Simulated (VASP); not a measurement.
Write the native input for VASP 6.6.1 that does the following.

| Quantity | Value |
| --- | --- |
| Task | G0W0 quasiparticle levels |
| Functional | LDA |
| Potentials or basis | VASP PAW LDA potentials, release 64 (Ga_d_GW, In_d_GW, P_GW) |
| Cutoff | 500 eV |
| k mesh | 2 × 2 × 2 |
| Occupations | gaussian, width 0.01 eV |
| Spin | no spin polarisation |
| Dipole correction | no |
| GW scheme | G0W0 |
| GW iterations | 1 |
| Cutoff of the response function | 60 |
| Frequency points | 48 |
| Empty bands | 30 |
| Further INCAR settings | ALGO = EVGW0; EDIFF = 1e-08; NBANDS = 48 |

The system is InGaP2.

```
Ga In P
1.0
     2.00741    1.15898    6.58493
    -2.00741    1.15898    6.58493
     0.00000   -2.31796    6.58493
Ga In P
1 1 2
Direct
  0.99978 0.99978 0.99978
  0.49942 0.49942 0.49942
  0.37012 0.37012 0.37012
  0.88068 0.88068 0.88068
```

These files were run (other wordings do the same):

POSCAR

```
InGaP2
1.0
    2.0074136426      1.1589808069      6.5849268866
   -2.0074136426      1.1589808069      6.5849268866
    0.0000000000     -2.3179616138      6.5849268866
Ga In P
1 1 2
Direct
    0.9997784774     -0.0002215226     -0.0002215226
    0.4994194877      0.4994194877      0.4994194877
    0.3701244855      0.3701244855      0.3701244855
    0.8806775494      0.8806775494      0.8806775494
```

INCAR.step1

```
SYSTEM = InGaP2
PREC = Accurate ; ENCUT = 500
EDIFF = 1E-8 ; ISMEAR = 0
SIGMA = 0.01 ; LREAL = .FALSE.
LASPH = .TRUE. ; NELM = 60
ALGO = Normal ; LWAVE = .TRUE.
LCHARG = .FALSE.
```

INCAR.step2

```
SYSTEM = InGaP2
PREC = Accurate ; ENCUT = 500
EDIFF = 1E-8 ; ISMEAR = 0
SIGMA = 0.01 ; LREAL = .FALSE.
LASPH = .TRUE. ; NELM = 1
ALGO = Exact ; LWAVE = .TRUE.
LCHARG = .FALSE. ; NBANDS = 48
LOPTICS = .TRUE. ; ISTART = 1
```

INCAR.step3

```
SYSTEM = InGaP2
PREC = Accurate ; ENCUT = 500
EDIFF = 1E-8 ; ISMEAR = 0
SIGMA = 0.01 ; LREAL = .FALSE.
LASPH = .TRUE. ; ALGO = EVGW0
LWAVE = .FALSE. ; LCHARG = .FALSE.
NELMGW = 1 ; NBANDS = 48
ENCUTGW = 60.0 ; NOMEGA = 48
PRECFOCK = Fast ; ISTART = 1
NBANDSGW = 26
```

KPOINTS

```
Automatic mesh
0
G
  2 2 2
  0 0 0
```

Potentials or basis: VASP PAW LDA potentials, release 64 (Ga_d_GW, In_d_GW, P_GW).

Command:

```sh
$ cat potpaw_LDA.64/Ga_d_GW/POTCAR potpaw_LDA.64/In_d_GW/POTCAR potpaw_LDA.64/P_GW/POTCAR > POTCAR
$ cp INCAR.step1 INCAR
$ mpirun -np 1 vasp_std > vasp.out
$ cp INCAR.step2 INCAR
$ mpirun -np 1 vasp_std > vasp.out
$ cp INCAR.step3 INCAR
$ mpirun -np 1 vasp_std > vasp.out
```

It gave:

- Band gap on the k mesh, mean-field level: 0.45 eV, direct
- Quasiparticle gap: 1.34 eV
- Least direct quasiparticle gap: 1.34 eV

Caveat: the k points lie up to 0.92 Å⁻¹ apart; screening cutoff and mesh are small and nothing is extrapolated, so the quasiparticle values aren't converged; spin-orbit coupling is left out, which moves the levels of the heavy elements.

It took 2.5 min on 1 thread of AMD EPYC 9R45 96-Core Processor (Zen 5), with other jobs on the host, peak memory 0.9 GiB.

Checking the settings:

The output of the VASP run above holds a warning:

```
Automatic setting of frequency mesh for GW failed. Frequency mesh
properly not suitable for determining QP energies. Consider
increasing number of kpoints.
```

The frequency grid, with NOMEGA = 48 and OMEGAMAX left to VASP, is too coarse for a Kohn–Sham gap of 0.45 eV. The warning speaks of k-points, but it appears when OMEGAMAX/NOMEGA is more than about half the Kohn–Sham gap, and a denser frequency grid ends it on the same k mesh.

So the calculation was run again with these lines in the INCAR, all else as before:

```
NOMEGA = 144
OMEGAMAX = 30
```

The warning no longer appears. A third run, with NOMEGA = 240, tests whether that is enough.

|  | first run | second run | third run |
| --- | --- | --- | --- |
| quasiparticle gap (eV) | 1.34 | 1.31 | 1.29 |

Here the coarse grid did little harm: the three gaps lie within 0.05 eV. That could only be known by checking. The k mesh, the bands and the response cutoff are unchanged, so this says nothing about their convergence.

All runs used VASP 6.6.1, the later ones in a build with local bug fixes that don't change this comparison. The second took 148 s on one core of an Intel Xeon 6975P-C, on a shared host.
